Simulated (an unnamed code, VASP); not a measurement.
# MoPd2 (Pd-Mo-Pd stack, (111) layers): VASP beside the unnamed code, part 2 of 2

Wanted: the spread between two codes on one cell, functional and k mesh. The cell is taken from a series of runs on this material, whose earlier steps may have relaxed, scaled, displaced or heated it; both programs get it as it stands.

VASP 6.6.1 and the unnamed code.

So far: The structure; VASP: zone-centre phonons, PBEsol.

## 3. The unnamed code: zone-centre phonons, PBEsol

Level of this step: the unnamed code beside VASP: Kohn-Sham DFT, plane waves, PBEsol (unnamed code).

The unnamed code runs on its PAW soft_1 files.

The same cell, functional, mesh and smearing now go to the unnamed code, which takes its cutoff from its data sets.

Input file input.yaml:

```yaml
crystal:
  lattice:
    - [2.7390622232, 2.8175e-06, 0.0]
    - [-1.3695335517, 2.3720960591, 0.0]
    - [0.0, 0.0, 32.9654392631]
  atoms:
    - { symbol: Pd, position: [0.0, 0.0, 0.1701680037] }
    - { symbol: Mo, position: [0.3333333333, 0.6666666667, 0.2363493457] }
    - { symbol: Pd, position: [0.6666666667, 0.3333333333, 0.3025306877] }
  periodic: [true, true, false]
kpoints:
  mp_grid: { grid: [18, 18, 1] }
hamiltonian:
  xc: pbesol
  pseudopotentials: { kind: paw, paw: { folder: soft_1 }, xc_functional: pbe }
scf:
  occupations: { method: fermi_dirac, width: 0.1 }
output:
  eigenvalues: true
phonons:
  method: dfpt
  qpoints:
    - [0, 0, 0]
    - [0.166666667, 0.0, 0.0]
    - [0.333333333, 0.0, 0.0]
    - [0.5, 0.0, 0.0]
```

Launch:

```
> dft run input.yaml --threads 4 --pin off --max-ram 12288MiB --backend cpu --events-out ev --progress --plain --runs-dir out
```

Numbers of over 12 decimals in the logs are rounded to 6 here.

The log of the run:

```text
Warning: crystal.symmetry: narrowed to the stabiliser of the run's FFT grids — unitary ops 12 → 6. A phonons.method: dfpt run fills in the rows of the dynamical matrix that it does not solve by its symmetry operations, which is exact only for operations that map its FFT grids onto themselves: filled in by any other, the frequencies could depend on the order in which like atoms are typed, or, by more than the grids' own error, on where the crystal sits among the grids' points. Excluded: 6 operations. The run can therefore solve more perturbations, solve them on more k-points, or both, and cost more. [rest of the remark cut]
The run solves and reports these wavevectors of phonons.qpoints, in the list's order, at another value: [0.166666667, 0.0, 0.0] as [0.166667, 0.0, 0.0], [0.333333333, 0.0, 0.0] as [0.333333, 0.0, 0.0].
Engine: dft, x86_64-unknown-linux-gnu
Pseudopotentials: kind: paw
Pseudopotential: Pd, paw, valence charge 18, recommended cutoff 420 eV (normal), soft_1/Pd.paw
Pseudopotential: Mo, paw, valence charge 14, recommended cutoff 420 eV (normal), soft_1/Mo.paw
Functional definition: PBEsol
  exchange = pbesol_x
  correlation = pbesol_c
Crystal: 3 atoms, lattice volume = 214.187 Å³
Basis set: ecut = 420 eV, 4209 PW (Γ), exchange–correlation on 40×40×450 points (8 copies of the dense FFT grid, shifted against one another)
Bands: 30, of which v1, the nominal top of the filled ones, is band 25 counted from 1 (24 counted from 0)
Symmetry: 12 space group operations
k-points: 37 of 324 (irreducible under 6 space group operations, time reversal used)
Non-local potential: Pd, projectors of the file, l = 0: 2, l = 1: 2, l = 2: 2, l = 3: 1
Non-local potential: Mo, projectors of the file, l = 0: 3, l = 1: 2, l = 2: 2, l = 3: 1
PAW form: soft (Blöchl's): semilocal exchange-correlation on the pseudo side does not see the compensation charge
PAW frozen core: Pd, regenerated for the run's functional, and the local potential with it (the file was generated under x = pbe(κ = 0.804, μ = 0.219515), c = pbe(β = 0.066725))
PAW frozen core: Mo, regenerated for the run's functional, and the local potential with it (the file was generated under x = pbe(κ = 0.804, μ = 0.219515), c = pbe(β = 0.066725))
PAW one-centre angular grid: Pd, 590 points (default); XC on 64 Gauss nodes
PAW one-centre angular grid: Mo, 590 points (default); XC on 64 Gauss nodes
Initial density: superposition of atomic densities (neutral atoms: chi_scale 0, normalization atom)
Initial wavefunctions: pseudopotential atomic-orbital guess
Functional: x = pbesol(κ = 0.804, μ = 0.123457), c = pbesol(β = 0.046)
SCF iter   1: F=—  HF=-18716.842096 eV  |F-HF|=—  |Δ(HF+E_count)|=         —  Δρ=1.22e-1  dr2=8.49e1  ethr=3.10e-3  ⟨swp⟩=15.6  Hψ=8850  notcnv=0
preconditioner: auto → LDOS  [metal: Δε(μ)=0.018 eV  Ē_g=5.114 eV  σ=0.100 eV  W_gap=0.04  n_scr=22 (ndim 8)  ℏωp=12.9 eV  f_vac=0.755  D(μ)=4.07/eV (n_scr^D=18)  β→1.0]
SCF iter   2: F=—  HF=-18714.128062 eV  |F-HF|=—  |Δ(HF+E_count)|=    2.71e0  Δρ=8.71e-2  dr2=1.58e1  ethr=3.10e-3  ⟨swp⟩=5.0  Hψ=3826  notcnv=0
SCF iter   3: F=—  HF=-18709.964442 eV  |F-HF|=—  |Δ(HF+E_count)|=    4.16e0  Δρ=6.79e-3  dr2=6.64e-2  ethr=3.10e-3  ⟨swp⟩=4.1  Hψ=3544  notcnv=0
SCF iter   4: F=—  HF=-18709.960584 eV  |F-HF|=—  |Δ(HF+E_count)|=   3.86e-3  Δρ=1.76e-3  dr2=2.71e-3  ethr=1.33e-4  ⟨swp⟩=3.6  Hψ=3092  notcnv=0
SCF iter   5: F=—  HF=-18709.964257 eV  |F-HF|=—  |Δ(HF+E_count)|=   3.67e-3  Δρ=4.94e-4  dr2=1.34e-3  ethr=5.42e-6  ⟨swp⟩=3.7  Hψ=2640  notcnv=0
SCF iter   6: F=—  HF=-18709.964324 eV  |F-HF|=—  |Δ(HF+E_count)|=   6.71e-5  Δρ=2.30e-4  dr2=1.95e-4  ethr=2.67e-6  ⟨swp⟩=3.1  Hψ=2029  notcnv=0
SCF iter   7: F=—  HF=-18709.964352 eV  |F-HF|=—  |Δ(HF+E_count)|=   2.73e-5  Δρ=5.65e-5  dr2=6.40e-6  ethr=3.90e-7  ⟨swp⟩=3.5  Hψ=2333  notcnv=0
SCF iter   8: F=—  HF=-18709.964367 eV  |F-HF|=—  |Δ(HF+E_count)|=   1.51e-5  Δρ=1.88e-5  dr2=5.46e-7  ethr=1.28e-8  ⟨swp⟩=3.2  Hψ=2607  notcnv=0
SCF iter   9: F=—  HF=-18709.964344 eV  |F-HF|=—  |Δ(HF+E_count)|=   2.29e-5  Δρ=3.62e-6  dr2=1.41e-8  ethr=1.09e-9  ⟨swp⟩=4.0  Hψ=2628  notcnv=0
SCF iter  10: F=—  HF=-18709.964344 eV  |F-HF|=—  |Δ(HF+E_count)|=   5.22e-8  Δρ=7.38e-7  dr2=3.29e-9  ethr=2.83e-11  ⟨swp⟩=3.9  Hψ=2849  notcnv=0
SCF iter  11: F=—  HF=-18709.964344 eV  |F-HF|=—  |Δ(HF+E_count)|=   5.33e-9  Δρ=1.53e-7  dr2=2.01e-10  ethr=6.58e-12  ⟨swp⟩=2.9  Hψ=1839  notcnv=0
SCF iter  12: F=—  HF=-18709.964344 eV  |F-HF|=—  |Δ(HF+E_count)|=   1.17e-9  Δρ=8.41e-8  dr2=1.29e-11  ethr=1.00e-12  ⟨swp⟩=3.8  Hψ=2540  notcnv=0
SCF iter  13: F=-18709.964344 eV  HF=-18709.964344 eV  |F-HF|=4.37e-11  |Δ(HF+E_count)|=  1.27e-10  Δρ=1.81e-8  dr2=1.09e-12  ethr=1.00e-12  ⟨swp⟩=13.9  Hψ=8450  notcnv=0
SCF 1 converged in 13 iterations: F = -18709.964344 eV  dr2 = 1.09e-12
  greatest PAW one-centre occupation: 0.999 electrons in one spin orbital (limit 2), on the Pd atom at site 2 (counted from 0), in its partial waves of l = 0
NSCF: frozen V_eff on 37 k-points
NSCF: frozen V_eff on 164 k-points
DFPT response loops at q = (0, 0, 0) (fractional): preconditioner auto → none (partly filled bands, converged f_vac=0.751); β = 0.50; Broyden in place of MSR1
NSCF: frozen V_eff on 648 k-points
DFPT response loops at q = (0.166667, 0, 0) (fractional): mixed as the last ones told, above
NSCF: frozen V_eff on 648 k-points
DFPT response loops at q = (0.333333, 0, 0) (fractional): mixed as the last ones told, above
NSCF: frozen V_eff on 328 k-points
DFPT response loops at q = (0.5, 0, 0) (fractional): mixed as the last ones told, above
SCF converged after 13 iterations
Free energy (F): -18709.964344 eV
Harris-Foulkes:  -18709.964344 eV  (|F-HF|=4.37e-11)
Internal energy: -18709.856448 eV  (E = F + TS)
E sigma→0 (E₀):  -18709.910396 eV
Entropy (-TS):   -0.107895 eV (-35.965 meV/atom)
Fermi energy:    -4.369757 eV
--- Per-component energies (eV) ---
  E_band       = -1571.096321
  E_kinetic    = 1322.741867
  E_local      = -215624.727744  (includes V_loc(G=0)·N_el)
  E_nonlocal   = 895.393392
  E_hartree    = 106710.060281
  E_xc         = -450.568319
  E_vxc        = -568.617885  (∫ρ·V_xc dr)
  E_paw        = -10645.541901  (= ΣΔE_a)
  E_vpaw       = -1016.007319  (= ΣTr[D̂ρ^β])
  E_aug_tail   = 0.000492  (compensation charges beyond the density's cutoff)
  E_ewald      = 99081.971134
  E_core_change = 0.814350  (= ΣΔE_core)
  E_smearing   = -0.107895  (= −TS)
  E_closure    = 0.000000  (closes the sum)
  Σ components = -18709.964344   (vs F -18709.964344, Δ=0.00e0)
--- Band table (eV; the first three rows and the last of 37) ---
  k-point 0: bands = [... 21 lower, -6.5516, -6.5516, -5.9198, -5.9198, -4.7561, -4.6589, -4.6589, -3.5023, ... 1 higher]
  k-point 1: bands = [... 21 lower, -6.6320, -6.5298, -6.1688, -5.9470, -4.7884, -4.5877, -4.4625, -3.6296, ... 1 higher]
  k-point 2: bands = [... 21 lower, -6.7783, -6.5482, -6.4833, -6.0187, -5.0810, -4.3599, -4.0025, -3.6839, ... 1 higher]
  k-point 36: bands = [... 21 lower, -7.4028, -4.7309, -4.7309, -4.3333, -4.3333, -2.4621, 2.6067, 2.6067, ... 1 higher]
--- Phonons (Γ-DFPT): 6 representative perturbations + reference (Σ response iterations 34) ---
  ASR residual: 1.514e-3 → 0.000e0 eV/Å²; symmetrization residual: 4.552e-5 eV/Å²
  The last average, over the group as it would stand without the narrowing to the FFT grids, took up to 2.110e-5 eV/Å² of the zone centre's force constants
  ASR residual per site (eV/Å²): 4.50e-4 1.51e-3 4.10e-4
  Γ frequencies (cm⁻¹): 0.00 0.00 0.00 66.13 66.13 107.99 107.99 149.60 231.06
  non-analytic LO–TO correction: not included (Born effective charges unavailable; polar crystals: no LO–TO splitting at Γ)
--- Phonons (arbitrary-q DFPT): 4 explicit q-points ---
  q = [0, 0, 0] (of the zone-centre solve; hermiticity 7.01e-6, symmetrization 1.55e-6, taken by the last average 1.62e-6): -0.00 0.00 0.00 66.13 66.13 107.99 107.99 149.60 231.06
  q = [0.166667, 0, 0] (6 solved perturbations in 1485 linear systems a pass and spin channel, the states on 324 of 324 k-point pairs; hermiticity 4.17e-6, symmetrization 1.36e-9, taken by the last average 2.71e-6): 41.34 44.06 81.83 94.69 107.83 115.12 123.06 168.20 218.01
  q = [0.333333, 0, 0] (6 solved perturbations in 1485 linear systems a pass and spin channel, the states on 324 of 324 k-point pairs; hermiticity 3.12e-6, symmetrization 8.63e-10, taken by the last average 1.61e-6): 68.12 95.12 108.64 119.86 131.82 171.01 178.28 197.60 224.76
  q = [0.5, 0, 0] (6 solved perturbations in 765 linear systems a pass and spin channel, the states on 164 of 324 k-point pairs; hermiticity 8.48e-6, symmetrization 4.14e-6, taken by the last average 1.39e-6): 86.33 109.36 122.40 129.55 150.25 151.60 209.41 212.42 232.47
  sum rule: each row above includes the acoustic sum rule's correction from the zone centre's row sums; it moved no ω² by more than (2.07 cm⁻¹)²
```

The job ended after 15 min (4 threads of Intel Xeon at 2.80GHz (Skylake/Cascade Lake), shared host; peak memory 3.9 GiB).

In the SCF lines HF is the Harris–Foulkes energy and dr2 the Hartree energy of the density residual, in eV; the loop may stop once dr2 is under the threshold and the program's other checks hold. Hψ counts applications of the Hamiltonian.

## 4. Comparison

Known differences besides the potentials themselves: the unnamed code cuts the interaction across the vacuum, VASP repeats the sheet with a dipole correction (LDIPOL); the data sets hold 50 valence electrons in the unnamed code (on its PAW soft_1 files) and 34 in VASP; the cutoff is 420 eV in the unnamed code and 500 eV in VASP; the unnamed code makes its cores anew for this functional, VASP keeps those of its PBE data sets. Total energies have different zeros and are not compared.

Both answers:

```csv
quantity,unnamed code,VASP,difference
frequency 1 of the sorted lists (cm⁻¹),0.0,-267.1,+267.1
```

That frequency is where the two lists differ most. Here are all the zone-centre modes by rising frequency (cm⁻¹; imaginary ones negative). Three are rigid translations and should lie at zero:

```csv
program,modes
unnamed code,"0.0, 0.0, 0.0, 66.1, 66.1, 108.0, 108.0, 149.6, 231.1"
VASP,"-267.1, 0.0, 0.0, 65.3, 65.3, 107.8, 107.8, 149.3, 417.5"
```

Not compared: the zone-centre modes one by one (VASP has an acoustic mode far from zero). Where the cell holds vacuum, a pressure given here is an average over it and none of the material.

## 5. What came out

```yaml
difference_in_frequency_1_of_the_sorted_lists_zone_centre_phonons_pbesol: 267 cm⁻¹
```

**Reading.** The difference in frequency 1 of the sorted lists is 267 cm⁻¹ (zone-centre phonons, PBEsol). The data sets hold unlike numbers of valence electrons (50 in the unnamed code and 34 in VASP), so part of the differences may come from the potentials. What causes the difference of the zone-centre phonons, PBEsol pair stays open here. How closely two codes agree says nothing of how well the functional describes the real material.

## Correction: the dipole correction in a response run

The run discussed here is shown in an earlier part, not in this one.

The input of VASP's phonon run of MoPd2 at PBEsol combines linear response (IBRION = 8) with the dipole correction (LDIPOL). VASP doesn't warn of that, but in this version the combination can spoil the modes that move atoms along the normal. The modes show it: a free slab can be moved in any direction at no cost, so three of them must be zero, yet only two lie within 10 cm⁻¹ of zero.

The rerun leaves the dipole correction out. Changes to INCAR:

```diff
-LDIPOL = .TRUE.
-IDIPOL = 3
-DIPOL = 0.5 0.5 0.236
-LVHAR = .TRUE.
-KPAR = 2
+KPAR = 8
```

KPAR shares the k points among the ranks. Before and after:

| run | LDIPOL |
| --- | --- |
| first run | on |
| rerun | off |
| finite displacements | on |

The modes in cm⁻¹, with imaginary ones negative and each column sorted, so that a row need not be the same vibration throughout:

| no. | first run | rerun | finite displacements | unnamed code, unchanged |
| --- | --- | --- | --- | --- |
| 1 | -267.1 | -0.1 | -0.1 | 0.0 |
| 2 | 0.0 | 0.0 | 0.0 | 0.0 |
| 3 | 0.0 | 0.0 | 0.0 | 0.0 |
| 4 | 65.3 | 65.3 | 65.8 | 66.1 |
| 5 | 65.3 | 65.3 | 65.8 | 66.1 |
| 6 | 107.8 | 107.7 | 108.0 | 108.0 |
| 7 | 107.8 | 107.7 | 108.0 | 108.0 |
| 8 | 149.3 | 149.7 | 149.8 | 149.6 |
| 9 | 417.5 | 232.9 | 231.6 | 231.1 |

Finite displacements (IBRION = 6) are an independent check, and do work with the dipole correction. Row by row, the rerun and that check differ by at most 1.4 cm⁻¹. Differences are taken before rounding. The first run was on 2 MPI ranks of Intel Xeon Platinum 8175M at 2.50GHz (Skylake/Cascade Lake), shared host. The new runs used another build of VASP 6.6.1, on 8 MPI ranks of AMD EPYC (Zen 3) in a virtual machine, shared host.

Row by row, the first run and the rerun differ most at no. 1 (-267.1 against -0.1 cm⁻¹) and no. 9 (417.5 against 232.9 cm⁻¹). Row by row, the rerun and the unnamed code differ by at most 1.9 cm⁻¹. These values supersede the first ones. Other numbers and conclusions above still rest on the first settings, and may be off too.

[Lines on the potential files, build, host, timing and source positions are cut from VASP's logs without a mark.]

[Logs are printed without paths, hosts, clocks, repeated set-up lines and the standing remarks that a program may print on its own settings, such as how far it seeks lower states.]

[Hosts, paths, dates, database ids (printed as entryN), source tags and the programs' standing remarks are cut or masked in the printed files.]

[VASP runs that did not converge can be left out without a line of their own.]
